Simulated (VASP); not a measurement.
Runs of VASP 6.6.1 on Ir. The structure is that of space group P6_3/mmc (No. 194), or close to it. The cells are those of the table. 

```tsv
task	cell	k mesh	cutoff (eV)	gap on the mesh (eV)	pressure (GPa)	relaxed volume (Å³/atom)
relaxation of cell and atoms	relaxed from a = 2.746, b = 2.746, c = 8.898 Å, angles 90.0, 90.0, 120.0°, 4 atoms	21 × 21 × 6	600	-	0.0	(b)
single point	a = 4.311, b = 4.311, c = 4.759 Å, angles 90.0, 90.0, 120.0°, 4 atoms	6 × 6 × 2	520	none	0.1	-
relaxation of cell and atoms	relaxed from a = 4.311, b = 4.311, c = 4.759 Å, angles 90.0, 90.0, 120.0°, 4 atoms	6 × 6 × 4	600	-	0.0	19.29
single point	a = 4.276, b = 4.276, c = 4.876 Å, angles 90.0, 90.0, 120.0°, 4 atoms	6 × 6 × 4	520	none	-0.3	-
single point	a = 2.969, b = 2.969, c = 8.085 Å, angles 90.0, 90.0, 120.0°, 4 atoms	9 × 9 × 2	520	none	420.2	-
relaxation of cell and atoms	relaxed from a = 2.969, b = 2.969, c = 8.085 Å, angles 90.0, 90.0, 120.0°, 4 atoms	6 × 6 × 2	600	-	0.1	(a)
single point	a = 4.269, b = 4.269, c = 4.894 Å, angles 90.0, 90.0, 120.0°, 4 atoms	12 × 12 × 10	520	none	0.0	-
```

Alike in all rows: level PBE; potentials or basis VASP PAW PBE potentials, release 64 (Ir); no spin polarisation; smearing gaussian 0.1 eV.

Estimate the missing entries.

(a) 19.13; (b) 14.55.

Caveats: some runs use coarse meshes; spin-orbit coupling is left out, which moves the levels of the heavy elements; the bands computed are all filled at some k points, so no gap is given (some runs); the volume moved by over 15 % at a fixed basis, so the end points are rough (some runs).

A k mesh can miss the band edges, and the runs leave out spin-orbit coupling on Ir.

A gap of «none» marks levels without a gap at the run's occupations.

Wall times with 4 atoms in the input: PBE single point (4 runs), 21 s to 2.1 min each; PBE cell relaxation (3 runs), 1.8 to 8.9 min each. They ran on one MPI rank of Intel Xeon 6975P-C (Granite Rapids) or Intel Xeon Platinum 8488C (Sapphire Rapids). Launch command: `mpirun -np 1 vasp_std > vasp.out`. Each time covers all that its run computed. The hosts were shared with other jobs, which can slow a run.

Checking the settings:

The output of some of the VASP runs behind these results holds a warning:

```
Your highest band is occupied at some k-points! Unless you are
performing a calculation for an insulator or semiconductor, without
unoccupied bands, you have included TOO FEW BANDS!! Please increase
the parameter NBANDS in file INCAR to ensure that the highest band
is unoccupied at all k-points. It is always recommended to include
a few unoccupied bands to accelerate the convergence of
molecular-dynamics runs (even for insulators or semiconductors),
since the presence of unoccupied bands improves wavefunction
prediction and helps to suppress 'band-crossings'.
```

With so few bands the highest one wasn't always empty. A run without an empty band can't tell whether further states should be occupied, and if they should, its results are off.

The runs in the next table were repeated with the change shown and all else as before. The warning no longer appears. No other runs are compared here.

| run | change | quantity | first run | second run |
| --- | --- | --- | --- | --- |
| Ir, PBE, 6×6×2 mesh | NBANDS default → 31 | relaxed volume per atom (Å³) | 19.13 | 19.15 |
| Ir, PBE, 6×6×4 mesh | NBANDS default → 31 | relaxed volume per atom (Å³) | 19.29 | 19.29 |
| Ir, PBE, 21×21×6 mesh | NBANDS default → 31 | relaxed volume per atom (Å³) | 14.55 | 14.55 |

The values in the table hardly move, which could only be known by checking.

All runs used VASP 6.6.1, the later ones in a build with local bug fixes. The second runs took 134 s to 11 min each on one core of an Intel Xeon, on a shared host.
